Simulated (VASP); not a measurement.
# 2 units of BaHfO3 (001), HfO2 faces on Al(100): relaxation and electronic structure, part 2 of 2

Aim: model 2 units of BaHfO3 (001), HfO2 faces on Al(100) by a slab and find how far its highest filled level lies below the vacuum.

VASP 6.6.1; PBEsol; plane waves and PAW (Al, Hf, O, Ba_sv).

So far. Step 3 (Vacuum level and density of states): The vacuum level lies 2.56 eV above the Fermi level at the upper face; the two faces differ by 1.88 eV, the step that the slab's dipole of -0.181 e·Å makes. Step 4 (The slab in a field, field -0.1): Energy at zero smearing: -151.28425 eV.

## 5. The slab in a field, field 0.1 (continued)

The planar average of the electrostatic potential oscillates, so the rows of the table below give means over windows of 2.04 Å about each position, cut where the curve ends. Its maxima inside the range that stand out by 2 % of the span (Å: eV): 0.8: 5.10, 10.0: -1.91, 11.9: -1.95, 14.0: -1.88, 16.0: -1.91, 18.1: -2.45, 20.1: -2.48, 22.2: -1.82, 24.2: -3.25, 27.5: 2.27. Its minima: 9.0: -14.0, 10.9: -14.2, 13.0: -14.2, 15.0: -14.1, 17.0: -11.0, 19.1: -8.28, 21.1: -11.0, 23.3: -8.24, 25.2: -10.5.

Zero at the Fermi level. The planar average of the electrostatic potential by height; means over each step:

height (Å), planar average of the electrostatic potential (eV) and a bar from the least value:
```
     1.02        4.4 #############################
     3.06        4.9 ##############################
     5.10        4.7 #############################
     7.14        3.3 ##########################
     9.18       -7.1 #
    11.22       -7.4 
    13.26       -7.4 
    15.30       -7.3 
    17.34       -6.1 ###
    19.38       -5.1 ######
    21.42       -5.9 ####
    23.46       -5.2 #####
    25.50       -4.7 ######
    27.54        2.2 #######################
    29.58        2.1 #######################
    31.62        1.9 #######################
    33.66        1.7 ######################
```

Force by atom:

| atom | x (eV/Å) | y (eV/Å) | z (eV/Å) | size |
| --- | --- | --- | --- | --- |
| Al1 | 0.000 | 0.000 | -0.010 | 0.010 |
| Al2 | 0.000 | 0.000 | -0.021 | 0.021 |
| Al3 | 0.000 | 0.000 | -0.006 | 0.006 |
| Al4 | 0.000 | 0.000 | -0.006 | 0.006 |
| Al5 | 0.000 | 0.000 | -0.001 | 0.001 |
| Al6 | 0.000 | 0.000 | -0.007 | 0.007 |
| Al7 | 0.000 | 0.000 | -0.003 | 0.003 |
| Al8 | 0.000 | 0.000 | -0.003 | 0.003 |
| Hf9 | 0.000 | 0.000 | -0.056 | 0.056 |
| Hf10 | 0.000 | 0.000 | -0.116 | 0.116 |
| Hf11 | 0.000 | 0.000 | -0.077 | 0.077 |
| O12 | 0.000 | 0.000 | 0.017 | 0.017 |
| O13 | 0.000 | 0.000 | 0.017 | 0.017 |
| O14 | 0.000 | 0.000 | 0.080 | 0.080 |
| O15 | 0.000 | 0.000 | 0.048 | 0.048 |
| O16 | 0.000 | 0.000 | 0.048 | 0.048 |
| O17 | 0.000 | 0.000 | 0.060 | 0.060 |
| O18 | 0.000 | 0.000 | 0.052 | 0.052 |
| O19 | 0.000 | 0.000 | 0.052 | 0.052 |
| Ba20 | 0.000 | 0.000 | -0.030 | 0.030 |
| Ba21 | 0.000 | 0.000 | -0.036 | 0.036 |

Energy at zero smearing: -151.24777 eV.

## 6. Putting the energies together

This step: slab, PBEsol; plane waves and PAW (VASP 6.6.1).

Derived from the runs above.

Numbers from this step:

```
polarisability per area of the slab or monolayer : 1.401 Å
```

VASP counts both for electrons: a positive EFIELD is a field along -c, and a positive dipole, in electrons times A, points along -c. Field, by row:

| EFIELD (eV/Å) | dipole along z (e Å) | energy change (eV) |
| --- | --- | --- |
| -0.1 | -0.3499 | -0.02669 |
| 0 | -0.181 | 0 |
| 0.1 | -0.01151 | 0.009791 |

The polarisability is the slope of the dipole against the field, as a volume for each unit of area.

## 7. Slab, other settings: ENCUT = 700 and MAXMIX = 5

This step: PBEsol; plane waves and PAW (Al, Hf, O, Ba_sv) (VASP 6.6.1).

The run is repeated with some settings moved, to see what they change.

INCAR

```
SYSTEM = Ba2Hf3Al8O8
PREC = Normal
ENCUT = 700
EDIFF = 1E-06
NELM = 120
ISMEAR = -1
SIGMA = 0.1
LREAL = Auto
ALGO = Fast
GGA = PS
NBANDS = 73
LORBIT = 11
LWAVE = .FALSE.
LCHARG = .FALSE.
KPAR = 4
IDIPOL = 3
LDIPOL = .TRUE.
DIPOL = 0.5 0.5 0.514
LVHAR = .TRUE.
LVACPOTAV = .TRUE.
MAXMIX = 5
```

POSCAR

```
Ba2Hf3Al8O8
1.0
    4.1700000000      0.0000000000      0.0000000000
    0.0000000000      4.1700000000      0.0000000000
    0.0000000000      0.0000000000     34.2747367139
Al Hf O Ba
8 3 8 2
Direct
    0.0000000000      0.5000000000      0.2605899480
    0.5000000000      0.0000000000      0.2618688757
    0.0000000000      0.0000000000      0.3195867393
    0.5000000000      0.5000000000      0.3195867393
    0.0000000000      0.5000000000      0.3781519970
    0.5000000000      0.0000000000      0.3771087027
    0.0000000000      0.0000000000      0.4365988888
    0.5000000000      0.5000000000      0.4365988888
    0.5000000000      0.0000000000      0.4956344471
    0.5000000000      0.0000000000      0.6157033143
    0.5000000000      0.0000000000      0.7339512752
    0.0000000000      0.0000000000      0.4958784867
    0.5000000000      0.5000000000      0.4958784867
    0.5000000000      0.0000000000      0.5557610501
    0.0000000000      0.0000000000      0.6158585352
    0.5000000000      0.5000000000      0.6158585352
    0.5000000000      0.0000000000      0.6769027809
    0.0000000000      0.0000000000      0.7355159418
    0.5000000000      0.5000000000      0.7355159418
    0.0000000000      0.5000000000      0.5559758042
    0.0000000000      0.5000000000      0.6795305544
```

KPOINTS

```
Automatic mesh
0
Gamma
8 8 1
0 0 0
```

PAW data sets: Al, Hf, O and Ba_sv (PBE family, release 64).

On the command line:

```
mpirun -np 4 vasp_std
```

Run time: 6.8 min. Hardware: 4 MPI ranks of Intel Xeon 6975P-C (Granite Rapids), shared host; peak memory 3.4 GiB; 27 min of CPU time.

MAXMIX acts on the way to self-consistency or on speed; a fully converged result doesn't depend on them, though slow mixing can meet EDIFF with the stress still off.

This step gave:

| Quantity | Value |
| --- | --- |
| electronic cycles | 41 |
| free energy (TOTEN) | -151.2167 eV |
| energy at zero smearing | -151.1456 eV |
| Fermi energy | 1.786 eV |
| dipole moment | 0, 0, -0.1808 e·Å |
| vacuum levels | 4.353, 6.236 eV |
| work functions of the upper and lower face | 2.567, 4.450 eV |

Settings moved on purpose: ENCUT = 700 and MAXMIX = 5.

Against the run that it repeats, NBANDS also differs.

The two runs compared:

| quantity | this run | the run it repeats | difference |
| --- | --- | --- | --- |
| energy at zero smearing (eV) | -151.15 | -151.26 | 0.112 |
| free energy (TOTEN) (eV) | -151.22 | -151.33 | 0.112 |
| Fermi energy (eV) | 1.7855 | 1.7828 | 0.00270 |
| electronic cycles | 41 | 37 | 4 |

The total energy moves by 5.3 meV an atom.

## 8. Outcome

* work function of the slab: 2.56 eV
* polarisability per area of the slab or monolayer: 1.40 Å

What this shows: The work function is 2.56 eV at the upper face and 4.44 eV at the lower. The atom that ends on top (O) moved inwards by 0.07 Å, counted from the mean of all atoms. Spin-orbit coupling is left out, which matters for the heavy elements here. The cell in the plane was kept as given and was not relaxed here.

## Rerun: projectors in real space and LASPH was left off

The input of the single point in step 7 has LREAL = Auto at a cutoff of 700 eV. Projectors in real space are an approximation, made from tables in the data sets that end at a certain wave vector. This cutoff goes past that end. A repeat of the run shows the one line in which VASP says so:

```text
WARNING: PSMAXN for non-local potential too small
```

The input of the same run doesn't set LASPH, which is off by default. Inside the PAW spheres, exchange and correlation then miss part of what the density's non-spherical shape contributes. That usually matters most for d and f shells, such as those of Hf, and VASP doesn't warn of it.

The log of the same run has this warning:

```text
 -----------------------------------------------------------------------------
|                                                                             |
|           W    W    AA    RRRRR   N    N  II  N    N   GGGG   !!!           |
|           W    W   A  A   R    R  NN   N  II  NN   N  G    G  !!!           |
|           W    W  A    A  R    R  N N  N  II  N N  N  G       !!!           |
|           W WW W  AAAAAA  RRRRR   N  N N  II  N  N N  G  GGG   !            |
|           WW  WW  A    A  R   R   N   NN  II  N   NN  G    G                |
|           W    W  A    A  R    R  N    N  II  N    N   GGGG   !!!           |
|                                                                             |
|     Did not find any points to average over, which means that no vacuum     |
|     field-free region was found. Please increase the size of  your cell     |
|     in the dimension of the dipole correction to obtain accurate            |
|     workfunction values.                                                    |
|                                                                             |
 -----------------------------------------------------------------------------
```

Levels are measured from the potential in the vacuum, so it has to be flat there. Widening the vacuum shows whether it was wide enough.

The rerun applies the projectors in reciprocal space, turns LASPH on and has 16 Å more vacuum, with the slab unchanged. Changes to INCAR:

```diff
-LREAL = Auto
+LREAL = .FALSE.
-DIPOL = 0.5 0.5 0.514
+DIPOL = 0.5 0.5 0.511
+LASPH = .TRUE.
```

VASP rounds the bands to 74 for these ranks. Started by `mpirun -np 8 vasp_std`, it ends with:

```text
RMM:  40    -0.151223763386E+03   -0.14417E-04   -0.50763E-06  1689   0.262E-03    0.393E-04
RMM:  41    -0.151223765427E+03   -0.20404E-05   -0.87019E-06  1350   0.215E-03    0.381E-04
RMM:  42    -0.151223765932E+03   -0.50485E-06   -0.47362E-06  1230   0.201E-03
```

The runs of the test:

| run | LREAL | LASPH | cell height (Å) | work function, upper face (eV) | work function, lower face (eV) | wall time |
| --- | --- | --- | --- | --- | --- | --- |
| first run | Auto | off | 34.3 | 2.567 | 4.450 | 6.8 min |
| test | off | on | 42.3 | 2.565 | 4.451 | 6.3 min |
| rerun | off | on | 50.3 | 2.566 | 4.453 | 9.6 min |

The last two rows agree within 0.002 eV, so these results are converged in these settings to about that. The rerun's log still has the warning on the vacuum. The rerun's log has the line on PSMAXN too, since the cutoff is the same. The first run was on 4 MPI ranks of Intel Xeon 6975P-C (Granite Rapids), shared host. The new runs used another build of VASP 6.6.1, on 8 MPI ranks of AMD EPYC (Zen 3) in a virtual machine, shared host.

The work function at the upper face goes from 2.567 to 2.566 eV (-0.1 %) and the work function at the lower face goes from 4.450 to 4.453 eV (+0.1 %). The other numbers above are still those of the first settings.

[Lines on the potential files, build, host, timing and source positions are cut from VASP's logs without a mark.]

[Logs are printed without paths, hosts, clocks, repeated set-up lines and the standing remarks that a program may print on its own settings, such as how far it seeks lower states.]

[Hosts, paths, dates, database ids (printed as entryN), source tags and the programs' standing remarks are cut or masked in the printed files.]

[In band tables of VASP the shares of atoms and orbitals are scaled to a sum of 1 inside the atoms' spheres.]

[Runs that stopped without an error message from VASP are left out.]
